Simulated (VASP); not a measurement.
# Sb3I2 (Pm-3m) in VASP: notebook, part 2 of 2

VASP 6.6.1. The steps go on from the part before.

### Step 3. Relaxation of cell and atoms, PBE, target pressure 10 GPa, at which the enthalpy is minimised

Input file INCAR:

```
  PREC = Accurate
  ENCUT = 600
  EDIFF = 1E-6
  ISMEAR = -1
  SIGMA = 0.05
  LREAL = F
  LASPH = T
  NELM = 100
  ALGO = Fast
  ISIF = 3
  LWAVE = F
  LCHARG = F
  GGA = PE
  IBRION = 2
  NSW = 40
  EDIFFG = -0.01
  PSTRESS = 100
```

Input file KPOINTS:

```
Automatic mesh
0
Gamma
  4 4 4
```

Input file POSCAR:

```
Sb3I2
1.0
    5.8734900000      0.0000000000      0.0000000000
    0.0000000000      5.8734900000      0.0000000000
    0.0000000000      0.0000000000      5.8734900000
Sb I
3 2
Direct
    0.5000000000      0.0000000000      0.0000000000
    0.0000000000      0.5000000000      0.0000000000
    0.0000000000      0.0000000000      0.5000000000
    0.0000000000      0.0000000000      0.0000000000
    0.5000000000      0.5000000000      0.5000000000
```

Potentials or basis: VASP PAW PBE potentials, release 64 (Sb, I).

Command:

```
> cat potpaw_PBE.64/Sb/POTCAR potpaw_PBE.64/I/POTCAR > POTCAR
> mpirun -np 1 vasp_std > vasp.out
```

OUTCAR:

```text
PREC = Accurate
   ENCUT = 600
   EDIFF = 1E-6
   ISMEAR = -1
   LREAL = F
   LASPH = T
   NELM = 100
   ISIF = 3
   GGA = PE
   IBRION = 2
   NSW = 40
   EDIFFG = -0.01
   PSTRESS = 100

 ion  position               nearest neighbor table
   1  0.500  0.000  0.000-   4 2.94   4 2.94
   2  0.000  0.500  0.000-   4 2.94   4 2.94
   3  0.000  0.000  0.500-   4 2.94   4 2.94
   4  0.000  0.000  0.000-   1 2.94   2 2.94   3 2.94   3 2.94   2 2.94   1 2.94
   5  0.500  0.500  0.500-

  LATTYP: Found a simple cubic cell.
 ALAT       =     5.8734900000

  Lattice vectors:

 A1 = (   5.8734900000,   0.0000000000,   0.0000000000)
 A2 = (   0.0000000000,   5.8734900000,   0.0000000000)
 A3 = (   0.0000000000,   0.0000000000,   5.8734900000)

Analysis of symmetry for initial positions (statically):
=====================================================================
 Subroutine PRICEL returns:
 Original cell was already a primitive cell.

 Routine SETGRP: Setting up the symmetry group for a
 simple cubic supercell.

 Subroutine GETGRP returns: Found 48 space group operations
 (whereof 48 operations were pure point group operations)
 out of a pool of 48 trial point group operations.

The static configuration has the point symmetry O_h .

Analysis of symmetry for dynamics (positions and initial velocities):
[... 131 lines left out ...]
   LEPSILON=     F    determine dielectric tensor
   LRPA    =     F    only Hartree local field effects (RPA)
 conjugate gradient relaxation of ions
 non-spin polarized calculation
 RMM-DIIS sequential band-by-band and
  energy-cutoff  :      600.00
  volume of cell :      202.62
 maximum number of plane-waves:      6816
 NGX is ok and might be reduce to    48
   NGX = 23   NGY = 23   NGZ = 23

--------------------------------------- Ionic step        1  -------------------------------------------

 number of electron      28.9999996 magnetization

 Free energy of the ion-electron system (eV)
  ---------------------------------------------------
  ext. energy  EPLUGINS =         0.00000000
  ---------------------------------------------------
  free energy    TOTEN  =       -10.52654578 eV

  energy without entropy =      -10.45778637  energy(sigma->0) =      -10.49216608

 E-fermi :   3.7758     XC(G=0):  -8.3171

 val. band max:        3.7557789841   @ k =   0.5000   0.2500   0.2500
 cond. band min:       3.8037730698   @ k =   0.5000   0.0000   0.0000
 fundamental gap:      0.0479940856
 Fermi energy:         3.7757583515

 k-point     1 :       0.0000    0.0000    0.0000
  band No.  band energies     occupation
      1     -11.1480      2.00000
      2      -7.9671      2.00000
      3      -4.4671      2.00000
      4      -4.4671      2.00000
      5      -4.0653      2.00000
      6      -2.2847      2.00000
[... 321 lines left out ...]
--------------------------------------- Ionic step        4  -------------------------------------------

 number of electron      29.0000002 magnetization

 Free energy of the ion-electron system (eV)
  ---------------------------------------------------
  ext. energy  EPLUGINS =         0.00000000
  ---------------------------------------------------
  free energy    TOTEN  =        -9.47325263 eV

  energy without entropy =       -9.43661197  energy(sigma->0) =       -9.45493230

 E-fermi :   6.0637     XC(G=0):  -9.2350

 val. band max:        6.0292817917   @ k =   0.5000   0.0000   0.0000
 cond. band min:       6.1239660101   @ k =   0.0000   0.0000   0.0000
 fundamental gap:      0.0946842184
 Fermi energy:         6.0637051936

 k-point     1 :       0.0000    0.0000    0.0000
  band No.  band energies     occupation
      1     -10.1477      2.00000
      2      -6.2633      2.00000
      3      -2.3322      2.00000
      4      -2.3322      2.00000
      5      -1.4423      2.00000
      6      -1.3425      2.00000
[... 235 lines left out ...]
  energy  without entropy=       -9.4366119682  energy(sigma->0) =       -9.45493230

  enthalpy is  TOTEN    =         0.7046410590 eV   P V=       10.1778936928

 reached required accuracy - stopping structural energy minimisation
```

OSZICAR:

```text
N       E                     dE             d eps       ncg     rms          rms(c)
DAV:   1     0.178868241363E+03    0.17887E+03   -0.10651E+04   360   0.138E+03
DAV:   2     0.397375664641E+01   -0.17489E+03   -0.17307E+03   516   0.193E+02
DAV:   3    -0.103569152224E+02   -0.14331E+02   -0.14007E+02   406   0.637E+01
[... 46 lines left out ...]
RMM:   3    -0.947329758846E+01    0.29324E-03   -0.71261E-04   360   0.134E-01    0.655E-02
RMM:   4    -0.947326160458E+01    0.35984E-04   -0.14336E-04   362   0.654E-02    0.567E-02
RMM:   5    -0.947325297310E+01    0.86315E-05   -0.32889E-05   364   0.345E-02    0.123E-02
RMM:   6    -0.947325259735E+01    0.37575E-06   -0.12924E-05   355   0.195E-02    0.123E-02
RMM:   7    -0.947325263387E+01   -0.36522E-07   -0.26396E-06   210   0.100E-02
   4 F= 0.70464106E+00 E0= 0.72296139E+00  d E =-.141554E+01
```

It took 1.7 min on 1 thread of Intel Xeon Platinum 8488C (Sapphire Rapids), shared host; peak memory 0.35 GiB.

Results:

| Quantity | Value |
| --- | --- |
| Free energy | -9.4733 eV |
| Relaxed volume | 32.61 Å³/atom |
| Relaxed cell | a = 5.463 Å, b = 5.463 Å, c = 5.463 Å, α = 90.00°, β = 90.00°, γ = 90.00° |
| Space group after relaxing (to 0.05 Å) | Pm-3m (No. 221) |
| Energy change on relaxing (the enthalpy is what falls) | +210.7 meV/atom |
| Ionic steps | 4 |
| Pressure after relaxing | 10.0 GPa |

The path:
```
step  energy change (eV)  largest force (eV/Å)  pressure (GPa)  volume (Å³)
   1              0.0000                0.0000            0.43       202.62
   2              3.4523                0.0000           24.71       139.63
   3              1.0091                0.0000            9.68       163.79
   4              1.0533                0.0000            9.98       163.07
```

Final structure:
```
Sb I
1.0
     5.46331    0.00000    0.00000
     0.00000    5.46331    0.00000
     0.00000    0.00000    5.46331
Sb I
3 2
Direct
  0.50000 0.00000 0.00000
  0.00000 0.50000 0.00000
  0.00000 0.00000 0.50000
  0.00000 0.00000 0.00000
  0.50000 0.50000 0.50000
```

Caveat: the cell is relaxed towards a set pressure, so the enthalpy falls and the energy may rise; the volume moved by over 15 % at a fixed basis, so the end points are rough; the bands computed are all filled at some k points, so no gap is given. The run has no spin-orbit coupling, so splittings on I, Sb are missing.

### Step 4. Relaxation of cell and atoms, PBE, target pressure 20 GPa, at which the enthalpy is minimised

Changes to INCAR since step 3:

```diff
@@ -16,2 +16,2 @@
   EDIFFG = -0.01
-  PSTRESS = 100
+  PSTRESS = 200
```

KPOINTS is that of step 3.

POSCAR is that of step 3.

Command:

```
> cat potpaw_PBE.64/Sb/POTCAR potpaw_PBE.64/I/POTCAR > POTCAR
> mpirun -np 1 vasp_std > vasp.out
```

Run time: 4.2 min. Hardware: 1 thread of Intel Xeon Platinum 8488C (Sapphire Rapids), shared host; peak memory 0.36 GiB.

It converged, with:

```yaml
Free_energy: -7.8647 eV
Relaxed_volume: 29.06 Å³/atom
Relaxed_cell: a = 5.257 Å, b = 5.257 Å, c = 5.257 Å, α = 90.00°, β = 90.00°, γ = 90.00°
Space_group_after_relaxing_to_0.05_Å: Pm-3m (No. 221)
Energy_change_on_relaxing_the_enthalpy_is_what_falls: +532.4 meV/atom
Ionic_steps: 16
Pressure_after_relaxing: 20.0 GPa
Band_gap_on_the_k_mesh: none (metal or under the smearing width)
```

The path:
```tsv
step	energy change (eV)	largest force (eV/Å)	pressure (GPa)	volume (Å³)
1	0.0000	0.0000	0.43	202.62
2	24.8454	0.0000	147.93	89.39
3	1.8973	0.0000	15.38	152.27
4	2.3424	0.0000	18.10	148.00
5	2.6682	0.0000	20.06	145.26
6	2.5424	0.0000	19.30	146.28
7	2.5498	0.0000	19.34	146.22
8	2.5723	0.0000	19.47	146.04
9	2.5727	0.0000	19.48	146.03
10	2.5740	0.0000	19.48	146.02
11	2.5764	0.0000	19.50	146.00
12	2.5814	0.0000	19.53	145.96
13	2.5914	0.0000	19.59	145.88
14	2.6115	0.0000	19.71	145.72
15	2.6519	0.0000	19.94	145.39
16	2.6618	0.0000	20.01	145.31
```

Final structure:
```cif
data_structure
_symmetry_space_group_name_H-M 'P 1'
_symmetry_Int_Tables_number 1
_cell_length_a 5.2573
_cell_length_b 5.2573
_cell_length_c 5.2573
_cell_angle_alpha 90.000
_cell_angle_beta 90.000
_cell_angle_gamma 90.000
_cell_volume 145.31
loop_
_atom_site_label
_atom_site_type_symbol
_atom_site_fract_x
_atom_site_fract_y
_atom_site_fract_z
_atom_site_occupancy
Sb1 Sb 0.50000 0.00000 0.00000 1
Sb2 Sb 0.00000 0.50000 0.00000 1
Sb3 Sb 0.00000 0.00000 0.50000 1
I1 I 0.00000 0.00000 0.00000 1
I2 I 0.50000 0.50000 0.50000 1
```

Levels at points of the mesh, in eV from the Fermi level:
```csv
k point,band 10,band 11,band 12,band 13,band 14,band 15,band 16,band 17,band 18
"(0.00, 0.00, 0.00)",-3.04,-3.04,-0.01,-0.01,-0.01,1.45,1.45,1.45,2.92
"(0.50, 0.00, 0.00)",-2.17,-2.08,-0.99,-0.23,-0.23,-0.20,-0.11,-0.11,0.16
"(0.50, 0.50, 0.00)",-2.60,-1.87,-1.87,-1.54,-1.54,-0.67,0.47,1.32,1.32
"(0.50, 0.50, 0.50)",-1.67,-1.67,-0.62,-0.62,-0.02,-0.02,-0.02,1.22,2.30
```

Caveat: the cell is relaxed towards a set pressure, so the enthalpy falls and the energy may rise; the volume moved by over 15 % at a fixed basis, so the end points are rough; an odd number of electrons without spin polarisation forces a metal; a magnetic or distorted state may lie lower. Spin-orbit coupling is left out, which matters for the levels of I, Sb.

### Step 5. Relaxation of cell and atoms, PBE, target pressure 30 GPa, at which the enthalpy is minimised

Changes to INCAR since step 4:

```diff
@@ -16,2 +16,2 @@
   EDIFFG = -0.01
-  PSTRESS = 200
+  PSTRESS = 300
```

KPOINTS is that of step 4.

POSCAR is that of step 4.

Potentials or basis: VASP PAW PBE potentials, release 64 (Sb, I).

Command:

```
> cat potpaw_PBE.64/Sb/POTCAR potpaw_PBE.64/I/POTCAR > POTCAR
> mpirun -np 1 vasp_std > vasp.out
```

OUTCAR:

```text
PREC = Accurate
   ENCUT = 600
   EDIFF = 1E-6
   ISMEAR = -1
   LREAL = F
   LASPH = T
   NELM = 100
   ISIF = 3
   GGA = PE
   IBRION = 2
   NSW = 40
   EDIFFG = -0.01
   PSTRESS = 300

 ion  position               nearest neighbor table
   1  0.500  0.000  0.000-   4 2.94   4 2.94
   2  0.000  0.500  0.000-   4 2.94   4 2.94
   3  0.000  0.000  0.500-   4 2.94   4 2.94
   4  0.000  0.000  0.000-   1 2.94   2 2.94   3 2.94   3 2.94   2 2.94   1 2.94
   5  0.500  0.500  0.500-

  LATTYP: Found a simple cubic cell.
 ALAT       =     5.8734900000

  Lattice vectors:

 A1 = (   5.8734900000,   0.0000000000,   0.0000000000)
 A2 = (   0.0000000000,   5.8734900000,   0.0000000000)
 A3 = (   0.0000000000,   0.0000000000,   5.8734900000)

Analysis of symmetry for initial positions (statically):
=====================================================================
[... 167 lines left out ...]

 E-fermi :   3.7758     XC(G=0):  -8.3171

 val. band max:        3.7557789841   @ k =   0.5000   0.2500   0.2500
 cond. band min:       3.8037730698   @ k =   0.5000   0.0000   0.0000
 fundamental gap:      0.0479940856
 Fermi energy:         3.7757583515
[... 749 lines left out ...]
      5      -3.2496      2.00000
      6       2.7016      2.00000
[... 10 lines left out ...]
     17       8.7971      0.00000
     18       9.8625      0.00000

[... ionic steps 4 to 16 ...]

--------------------------------------- Ionic step       17  -------------------------------------------

 number of electron      28.9999999 magnetization

------------------------ aborting loop because EDIFF is reached ----------------------------------------
[... 77 lines left out ...]
--------------------------------------- Ionic step       19  -------------------------------------------

 number of electron      28.9999999 magnetization

 Free energy of the ion-electron system (eV)
  ---------------------------------------------------
  ext. energy  EPLUGINS =         0.00000000
  ---------------------------------------------------
  free energy    TOTEN  =        -6.16130518 eV

  energy without entropy =       -6.12854270  energy(sigma->0) =       -6.14492394

 E-fermi :   8.4846     XC(G=0): -10.0947

 val. band max:        8.4295382337   @ k =   0.0000   0.0000   0.0000
 cond. band min:       8.5267601946   @ k =   0.5000   0.5000   0.5000
 fundamental gap:      0.0972219609
 Fermi energy:         8.4846229588
[... 244 lines left out ...]
  energy  without entropy=       -6.1285427025  energy(sigma->0) =       -6.14492394

  enthalpy is  TOTEN    =        18.9792929906 eV   P V=       25.1405981719

 reached required accuracy - stopping structural energy minimisation
```

OSZICAR:

```text
N       E                     dE             d eps       ncg     rms          rms(c)
DAV:   1     0.178868241363E+03    0.17887E+03   -0.10651E+04   360   0.138E+03
DAV:   2     0.397375664641E+01   -0.17489E+03   -0.17307E+03   516   0.193E+02
DAV:   3    -0.103569152224E+02   -0.14331E+02   -0.14007E+02   406   0.637E+01
DAV:   4    -0.109034887415E+02   -0.54657E+00   -0.51690E+00   476   0.125E+01
[... 138 lines left out ...]
       N       E                     dE             d eps       ncg     rms          rms(c)
DAV:   1    -0.616139467288E+01    0.28797E-01   -0.20269E-03   364   0.218E-01    0.727E-02
RMM:   2    -0.616132287666E+01    0.71796E-04   -0.12923E-04   360   0.599E-02    0.279E-02
RMM:   3    -0.616130599243E+01    0.16884E-04   -0.48136E-05   360   0.357E-02    0.167E-02
RMM:   4    -0.616130518131E+01    0.81112E-06   -0.89733E-06   352   0.172E-02
  19 F= 0.18979293E+02 E0= 0.18995674E+02  d E =-.292225E-03
```

CONTCAR:

```text
Sb3I2
   1.00000000000000
     5.1206093488293103    0.0000000000000000   -0.0000000000000000
     0.0000000000000000    5.1206093488293103    0.0000000000000000
    -0.0000000000000000    0.0000000000000001    5.1206093488293085
  Sb              I
     3     2
Direct
     0.5000000000000000    0.0000000000000000    0.0000000000000000
     1.0000000000000000    0.5000000000000000    0.0000000000000000
     0.0000000000000000    0.0000000000000000    0.5000000000000000
     0.0000000000000000    0.0000000000000000    0.0000000000000000
     0.5000000000000000    0.5000000000000000    0.5000000000000000

  0.00000000E+00  0.00000000E+00  0.00000000E+00
  0.00000000E+00  0.00000000E+00  0.00000000E+00
  0.00000000E+00  0.00000000E+00  0.00000000E+00
  0.00000000E+00  0.00000000E+00  0.00000000E+00
  0.00000000E+00  0.00000000E+00  0.00000000E+00
```

Run time: 4.6 min. Hardware: 1 thread of Intel Xeon Platinum 8488C (Sapphire Rapids), shared host; peak memory 0.36 GiB.

What came out:

| Quantity | Value |
| --- | --- |
| Free energy | -6.1613 eV |
| Relaxed volume | 26.85 Å³/atom |
| Relaxed cell | a = 5.121 Å, b = 5.121 Å, c = 5.121 Å, α = 90.00°, β = 90.00°, γ = 90.00° |
| Space group after relaxing (to 0.05 Å) | Pm-3m (No. 221) |
| Energy change on relaxing (the enthalpy is what falls) | +873.0 meV/atom |
| Ionic steps | 19 |
| Pressure after relaxing | 30.0 GPa |
| Band gap on the k mesh | none (metal or under the smearing width) |

The path:
```csv
step,energy change (eV),largest force (eV/Å),pressure (GPa),volume (Å³)
1,0.0000,0.0000,0.43,202.62
2,108.0379,0.0000,785.95,52.92
3,2.0400,0.0000,16.28,150.82
4,2.7824,0.0000,20.74,144.36
5,4.5290,0.0000,30.99,133.40
6,4.3021,0.0000,29.66,134.60
7,4.3035,0.0000,29.66,134.60
8,4.3076,0.0000,29.68,134.57
9,4.3077,0.0000,29.69,134.57
10,4.3077,0.0000,29.69,134.57
11,4.3078,0.0000,29.69,134.57
12,4.3081,0.0000,29.69,134.57
13,4.3085,0.0000,29.69,134.57
14,4.3094,0.0000,29.70,134.57
15,4.3112,0.0000,29.70,134.56
16,4.3148,0.0000,29.72,134.54
17,4.3220,0.0000,29.76,134.50
18,4.3364,0.0000,29.85,134.42
19,4.3652,0.0000,30.01,134.27
```

Final structure:
```
Sb I
1.0
     5.12061    0.00000    0.00000
     0.00000    5.12061    0.00000
     0.00000    0.00000    5.12061
Sb I
3 2
Cartesian
  2.5603 0.0000 0.0000
  5.1206 2.5603 0.0000
  0.0000 0.0000 2.5603
  0.0000 0.0000 0.0000
  2.5603 2.5603 2.5603
```

Caveat: the cell is relaxed towards a set pressure, so the enthalpy falls and the energy may rise; the volume moved by over 15 % at a fixed basis, so the end points are rough; an odd number of electrons without spin polarisation forces a metal; a magnetic or distorted state may lie lower. Spin-orbit coupling is left out, which matters for the levels of I, Sb.

### Step 6. Summary

| cell | target pressure | gap on the mesh (eV) | pressure (GPa) |
| --- | --- | --- | --- |
| relaxed to 5 GPa | 5 GPa | - | 5.0 |
| relaxed to 10 GPa | 10 GPa | - | 10.0 |
| relaxed to 20 GPa | 20 GPa | none | 20.0 |
| relaxed to 30 GPa | 30 GPa | none | 30.0 |

Alike in all rows: task relaxation of cell and atoms; level PBE; potentials or basis VASP PAW PBE potentials, release 64 (Sb, I); no spin polarisation; k mesh 4 × 4 × 4; cutoff (eV) 600; smearing fermi-dirac 0.05 eV.

Caveats: the cell is relaxed towards a set pressure, so the enthalpy falls and the energy may rise; the volume moved by over 15 % at a fixed basis, so the end points are rough (some runs); the bands computed are all filled at some k points, so no gap is given (some runs); an odd number of electrons without spin polarisation forces a metal (some runs); a magnetic or distorted state may lie lower (some runs).

Total energies depend on the potentials used, so only differences within one code and one set of settings carry meaning.

The «fundamental gap» in VASP's log is the distance between the sampled levels on either side of the Fermi energy, which even a metal has on a finite mesh.

Follow-up:

There is a warning in the output of one of the VASP runs behind these results (Sb3I2, PBE, 4×4×4 mesh):

```
Your highest band is occupied at some k-points! Unless you are
performing a calculation for an insulator or semiconductor, without
unoccupied bands, you have included TOO FEW BANDS!! Please increase
the parameter NBANDS in file INCAR to ensure that the highest band
is unoccupied at all k-points. It is always recommended to include
a few unoccupied bands to accelerate the convergence of
molecular-dynamics runs (even for insulators or semiconductors),
since the presence of unoccupied bands improves wavefunction
prediction and helps to suppress 'band-crossings'.
```

With 18 bands the highest one wasn't always empty. A run without an empty band can't tell whether further states should be occupied, and if they should, its results are off.

So the calculation was run again with this line in the INCAR, and nothing else changed:

```
NBANDS = 26
```

The warning no longer appears.

|  | first run | second run |
| --- | --- | --- |
| energy per atom, σ → 0 (eV) | -1.8910 | -1.8909 |
| relaxed volume per atom (Å³) | 32.61 | 32.61 |
| relaxed length of the first cell vector (Å) | 5.463 | 5.463 |

Here the values hardly move, which could only be known by checking.

Both runs used VASP 6.6.1, the later one in a build with local bug fixes. The second took 154 s on one core of an Intel Xeon 6975P-C, on a shared host.
